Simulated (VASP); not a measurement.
Crystal: Si3Bi.

```
Si Bi
1.0
     0.00000    3.47276    3.47276
     3.47276    0.00000    3.47276
     3.47276    3.47276    0.00000
Si Bi
3 1
Direct
  0.25000 0.25000 0.25000
  0.75000 0.75000 0.75000
  0.50000 0.50000 0.50000
  0.00000 0.00000 0.00000
```

The cell was generated, and may not be a known phase.

```yaml
Program: VASP 6.6.1
Task: relaxation of cell and atoms
Functional: PBE
Potentials_or_basis: VASP PAW PBE potentials, release 64 (Si, Bi_d)
Cutoff: 600 eV
k_mesh: 4 × 4 × 4
Occupations: gaussian, width 0.1 eV
Spin: no spin polarisation
```

At the start: pressure -4.9 GPa; volume 20.94 Å³/atom.

Question: How do energy, volume and symmetry change on relaxing?

Answer: Over 3 steps the energy falls by 27.6 meV/atom and the volume is 19.20 Å³/atom (-8.3 %); space group Fm-3m (No. 225, to 0.1 Å) before and after.

The path:
| step | energy change (eV) | largest force (eV/Å) | pressure (GPa) | volume (Å³) |
| --- | --- | --- | --- | --- |
| 1 | 0.0000 | 0.0000 | -4.94 | 83.76 |
| 2 | -0.1093 | 0.0000 | 0.51 | 76.17 |
| 3 | -0.1102 | 0.0000 | -0.03 | 76.80 |

Final structure:
```yaml
crystal:
  lattice:
    - [0.00000, 3.37376, 3.37376]
    - [3.37376, 0.00000, 3.37376]
    - [3.37376, 3.37376, 0.00000]
  atoms:
    - { symbol: Si, position: [0.25000, 0.25000, 0.25000] }
    - { symbol: Si, position: [0.75000, 0.75000, 0.75000] }
    - { symbol: Si, position: [0.50000, 0.50000, 0.50000] }
    - { symbol: Bi, position: [0.00000, 0.00000, 0.00000] }
```

Caveat: the k points lie up to 0.40 Å⁻¹ apart in the final cell; the highest band isn't always empty, so the run may have too few bands.

Run time: the PBE cell relaxation behind this (4 atoms in its input) needed 79 s on one MPI rank of Intel Xeon 8259CL. The command was `mpirun -np 1 vasp_std > vasp.out`. The host was shared with other jobs, which can slow a run.

Refining the calculation:

The output of the VASP run above holds a warning:

```
Your highest band is occupied at some k-points! Unless you are
performing a calculation for an insulator or semiconductor, without
unoccupied bands, you have included TOO FEW BANDS!! Please increase
the parameter NBANDS in file INCAR to ensure that the highest band
is unoccupied at all k-points. It is always recommended to include
a few unoccupied bands to accelerate the convergence of
molecular-dynamics runs (even for insulators or semiconductors),
since the presence of unoccupied bands improves wavefunction
prediction and helps to suppress 'band-crossings'.
```

With 17 bands the highest one wasn't always empty. A run without an empty band can't tell whether further states should be occupied, and if they should, its results are off.

The run was repeated with this line in the INCAR, and nothing else changed:

```
NBANDS = 24
```

The warning no longer appears.

|  | first run | second run |
| --- | --- | --- |
| energy per atom, σ → 0 (eV) | -4.3246 | -4.3311 |
| relaxed volume per atom (Å³) | 19.20 | 19.18 |

With the change the energy per atom falls by 0.0065 eV. As far as this setting goes, the second run's values are the better ones. The other settings and the input cell are as before, and weren't tested.

Both runs used VASP 6.6.1, the later one in a build with local bug fixes that don't change this comparison. The second took 40 s on one core of an Intel Xeon 6975P-C, on a shared host.
